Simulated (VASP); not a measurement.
# SiPb (Cmmm) in VASP: vibrations by perturbation theory with LDA

Aim: the vibrations by perturbation theory of SiPb with LDA.

Program: VASP 6.6.1. These are calculated values, not measurements. Logs are shortened: lines on timing, memory, paths and dates and some standing lists are left out, and cuts for length are marked.

**1. The cell of the first run**

It takes space group Cmmm (No. 65, orthorhombic). The conventional cell has a = 6.627 Å, b = 8.398 Å, c = 3.262 Å, α = 90.00°, β = 90.00°, γ = 90.00°. Pb (site symmetry m2m) has 8 Si at 3.19 Å and 5 Pb at 3.26 to 3.48 Å within 4.2 Å. Si (site symmetry 2mm) has 1 Si at 2.40 Å and 8 Pb at 3.19 Å within 3.2 Å.

**2. Vibrations by perturbation theory, LDA**

Contents of INCAR:

```
ALGO = Normal
EDIFF = 1E-8
ENCUT = 520
GGA = CA
IBRION = 8
ISIF = 2
ISMEAR = 1
KPAR = 4
LASPH = T
LCHARG = F
LREAL = F
LWAVE = F
NELM = 100
NSW = 1
PREC = Accurate
SIGMA = 0.15
```

Contents of KPOINTS:

```
k-points
0
Gamma
  8 8 12
```

Contents of POSCAR:

```
SiPb
1.0
    3.3136456226     -4.1991764891      0.0000000000
    3.3136456226      4.1991764891      0.0000000000
    0.0000000000      0.0000000000      3.2624247239
Pb Si
2 2
Direct
    0.2928856056      0.7071143944      0.0000000000
    0.7071143944      0.2928856056      0.0000000000
    0.1813777052      0.1813777052      0.5000000000
    0.8186222948      0.8186222948      0.5000000000
```

Potentials or basis: VASP PAW LDA potentials, release 64 (Pb_d, Si).

On the command line:

```console
$ cat potpaw_LDA.64/Pb_d/POTCAR potpaw_LDA.64/Si/POTCAR > POTCAR
$ mpirun -np 4 vasp_std > vasp.out
```

OUTCAR:

```text
EDIFF = 1E-8
   ENCUT = 520
   GGA = CA
   IBRION = 8
   ISIF = 2
   ISMEAR = 1
   LASPH = T
   LREAL = F
   NELM = 100
   NSW = 1
   PREC = Accurate

 ion  position               nearest neighbor table
   1  0.293  0.707  0.000-   4 3.19   4 3.19   3 3.19   3 3.19   3 3.19   4 3.19   3 3.19   4 3.19
                             2 3.39   2 3.39   2 3.48
   2  0.707  0.293  0.000-   4 3.19   4 3.19   3 3.19   3 3.19   3 3.19   4 3.19   3 3.19   4 3.19
                             1 3.39   1 3.39   1 3.48
   3  0.181  0.181  0.500-   4 2.40   2 3.19   1 3.19   1 3.19   2 3.19   2 3.19   1 3.19   1 3.19
                             2 3.19
   4  0.819  0.819  0.500-   3 2.40   2 3.19   2 3.19   1 3.19   1 3.19   2 3.19   1 3.19   1 3.19
                             2 3.19

  LATTYP: Found a base centered orthorhombic cell.
 ALAT       =     6.6272912452
 B/A-ratio  =     1.2672376492
 C/A-ratio  =     0.4922712166

  Lattice vectors:

 A1 = (   3.3136456226,  -4.1991764891,   0.0000000000)
 A2 = (   3.3136456226,   4.1991764891,   0.0000000000)
 A3 = (   0.0000000000,   0.0000000000,   3.2624247239)

Analysis of symmetry for initial positions (statically):
=====================================================================
 Subroutine PRICEL returns:
 Original cell was already a primitive cell.

 Routine SETGRP: Setting up the symmetry group for a
 base centered orthorhombic supercell.

 Subroutine GETGRP returns: Found  8 space group operations
 (whereof  8 operations were pure point group operations)
 out of a pool of  8 trial point group operations.

The static configuration has the point symmetry D_2h.

Analysis of symmetry for dynamics (positions and initial velocities):
=====================================================================
 Subroutine PRICEL returns:
 Original cell was already a primitive cell.

 Routine SETGRP: Setting up the symmetry group for a
[... 808 lines left out ...]

--------------------------------------- Ionic step       11  -------------------------------------------

------------------------ aborting loop because EDIFF is reached ----------------------------------------

--------------------------------------- Ionic step       12  -------------------------------------------

 Free energy of the ion-electron system (eV)
  ---------------------------------------------------
  ---------------------------------------------------
  free energy    TOTEN  =        -0.01367059 eV

  energy without entropy =       -0.01367059

------------------------ aborting loop because EDIFF is reached ----------------------------------------

 INTERNAL STRAIN TENSOR  FOR ION    3  DIRECTION 3   (eV/Angst):
 -----------------------------------------------------------------------------
    -0.01181  0.00000  0.67599
     0.00000  0.04617  0.00000
     0.62626  0.00000 -0.04639

 INTERNAL STRAIN TENSOR FOR ION    4 for displacements in x,y,z  (eV/Angst):
          X           Y           Z          XY          YZ          ZX
  --------------------------------------------------------------------------------
  x     8.98037     1.57847    -1.06690     0.00000     0.00000     0.00000
  y     0.00000     0.00000     0.00000     0.05750     0.00000     0.00000
  z     0.00000     0.00000     0.00000     0.00000     0.00000    -0.67599

 SECOND DERIVATIVES (NOT SYMMETRIZED)
 ------------------------------------
               1X          1Y          1Z          2X          2Y          2Z          3X          3Y          3Z          4X          4Y          4Z
  1X    -2.604638   -0.000000    0.000000    2.350129    0.000000    0.000000    0.127255    0.485711    0.000000    0.127255   -0.485711    0.000000
  1Y    -0.000000   -2.909554    0.000000   -0.000000    0.995130    0.000000    0.925690    0.957212    0.000000   -0.925690    0.957212    0.000000
  1Z     0.000000    0.000000   -0.287387    0.000000    0.000000   -0.073610    0.000000    0.000000    0.180499    0.000000    0.000000    0.180499
  2X     2.350129    0.000000    0.000000   -2.604638   -0.000000    0.000000    0.127255   -0.485711    0.000000    0.127255    0.485711    0.000000
  2Y    -0.000000    0.995130    0.000000   -0.000000   -2.909554    0.000000   -0.925690    0.957212    0.000000    0.925690    0.957212    0.000000
  2Z     0.000000    0.000000   -0.073610    0.000000    0.000000   -0.287387    0.000000    0.000000    0.180499    0.000000    0.000000    0.180499
  3X     0.136652    0.921052    0.000000    0.136652   -0.921052    0.000000   -5.492530    0.000000    0.000000    5.219226    0.000000    0.000000
  3Y     0.462918    0.960100    0.000000   -0.462918    0.960100    0.000000   -0.000000   -1.358394    0.000000   -0.000000   -0.561806    0.000000
  3Z     0.000000    0.000000    0.185228    0.000000    0.000000    0.185228    0.000000    0.000000   -0.475709    0.000000    0.000000    0.105253
  4X     0.136652   -0.921052    0.000000    0.136652    0.921052    0.000000    5.219226    0.000000    0.000000   -5.492530    0.000000    0.000000
  4Y    -0.462918    0.960100    0.000000    0.462918    0.960100    0.000000   -0.000000   -0.561806    0.000000   -0.000000   -1.358394    0.000000
  4Z     0.000000    0.000000    0.185228    0.000000    0.000000    0.185228    0.000000    0.000000    0.105253    0.000000    0.000000   -0.475709

 Eigenvectors and eigenvalues of the dynamical matrix
 ----------------------------------------------------

   1 f  =    9.675160 THz    60.790826 2PiTHz  322.728612 cm-1    40.013230 meV
             X         Y         Z           dx          dy          dz
      3.313646  1.739420  0.000000    -0.000000    0.046903   -0.000000
      3.313646 -1.739420  0.000000     0.000000   -0.046903    0.000000
      1.202043  0.000000  1.631212    -0.705550    0.000000    0.000000
      5.425248  0.000000  1.631212     0.705550    0.000000   -0.000000
[... 71 lines left out ...]
  12 f/i=    0.018395 THz     0.115579 2PiTHz    0.613589 cm-1     0.076075 meV
             X         Y         Z           dx          dy          dz
      3.313646  1.739420  0.000000    -0.666267   -0.000000   -0.000000
      3.313646 -1.739420  0.000000    -0.666267   -0.000000   -0.000000
      1.202043  0.000000  1.631212    -0.236828   -0.000000   -0.000000
      5.425248  0.000000  1.631212    -0.236828   -0.000000   -0.000000

--------------------------------------------------------------------------------------------------------

 ELASTIC MODULI CONTR FROM IONIC RELAXATION (kBar)
 Direction    XX          YY          ZZ          XY          YZ          ZX
 --------------------------------------------------------------------------------
 XX        -266.0685    -45.7796     29.1784     -0.0000      0.0000     -0.0000
 YY         -45.7796    -10.6843     11.9375     -0.0000      0.0000     -0.0000
 ZZ          29.1784     11.9375    -20.2417     -0.0000     -0.0000      0.0000
 XY           0.0000      0.0000     -0.0000    -15.9620      0.0000     -0.0000
 YZ           0.0000      0.0000     -0.0000      0.0000   -112.7132     -0.0000
 ZX          -0.0000     -0.0000      0.0000     -0.0000     -0.0000    -27.7612
 --------------------------------------------------------------------------------
```

OSZICAR:

```text
N       E                     dE             d eps       ncg     rms          rms(c)
DAV:   1     0.334625048683E+03    0.33463E+03   -0.17323E+04  6468   0.180E+03
DAV:   2     0.875628229405E+01   -0.32587E+03   -0.32088E+03  6510   0.439E+02
DAV:   3    -0.180309329810E+02   -0.26787E+02   -0.26336E+02  8176   0.147E+02
DAV:   4    -0.188908703975E+02   -0.85994E+00   -0.85474E+00  7978   0.289E+01
[... 112 lines left out ...]
RMM:   8    -0.136706532857E-01   -0.37774E-06    0.44338E-08 17496   0.830E-04    0.276E-05
RMM:   9    -0.136705160607E-01    0.13723E-06    0.67050E-08 17637   0.328E-04    0.205E-05
RMM:  10    -0.136705896746E-01   -0.73614E-07    0.37423E-08 17435   0.123E-04    0.379E-06
RMM:  11    -0.136705921093E-01   -0.24347E-08    0.30655E-08 17101   0.513E-05    0.153E-06
 Linear response finished
```

It took 5.4 min on 4 MPI ranks of Intel Xeon 6975P-C (Granite Rapids), shared host; peak memory 0.94 GiB.

Results:

- Highest phonon frequency at Γ, LO-TO splitting left out: 323 cm⁻¹

Phonon frequencies in cm⁻¹ (negative: imaginary):
| q point | frequencies |
| --- | --- |
| (0.000, 0.000, 0.000) | -1 0 0 17 55 61 64 68 75 103 145 323 |

Caveat: spin-orbit coupling is left out, which moves the levels of the heavy elements.

Follow-up:

There is a warning in the output of the VASP run above:

```
Your highest band is occupied at some k-points! Unless you are
performing a calculation for an insulator or semiconductor, without
unoccupied bands, you have included TOO FEW BANDS!! Please increase
the parameter NBANDS in file INCAR to ensure that the highest band
is unoccupied at all k-points. It is always recommended to include
a few unoccupied bands to accelerate the convergence of
molecular-dynamics runs (even for insulators or semiconductors),
since the presence of unoccupied bands improves wavefunction
prediction and helps to suppress 'band-crossings'.
```

With 22 bands the highest one wasn't always empty. A run without an empty band can't tell whether further states should be occupied, and if they should, its results are off.

The run was repeated with this line in the INCAR, all else as before:

```
NBANDS = 31
```

The warning no longer appears.

|  | first run | second run |
| --- | --- | --- |
| lowest mode of the calculated cell (cm⁻¹) | -1 | -1 |
| highest mode of the calculated cell (cm⁻¹) | 323 | 323 |

A negative frequency stands for an imaginary one. Here the values hardly move, which could only be known by checking.

Both runs used VASP 6.6.1, the later one in a build with local bug fixes. The second took 26 min on one core of an Intel Xeon 6975P-C, on a shared host.
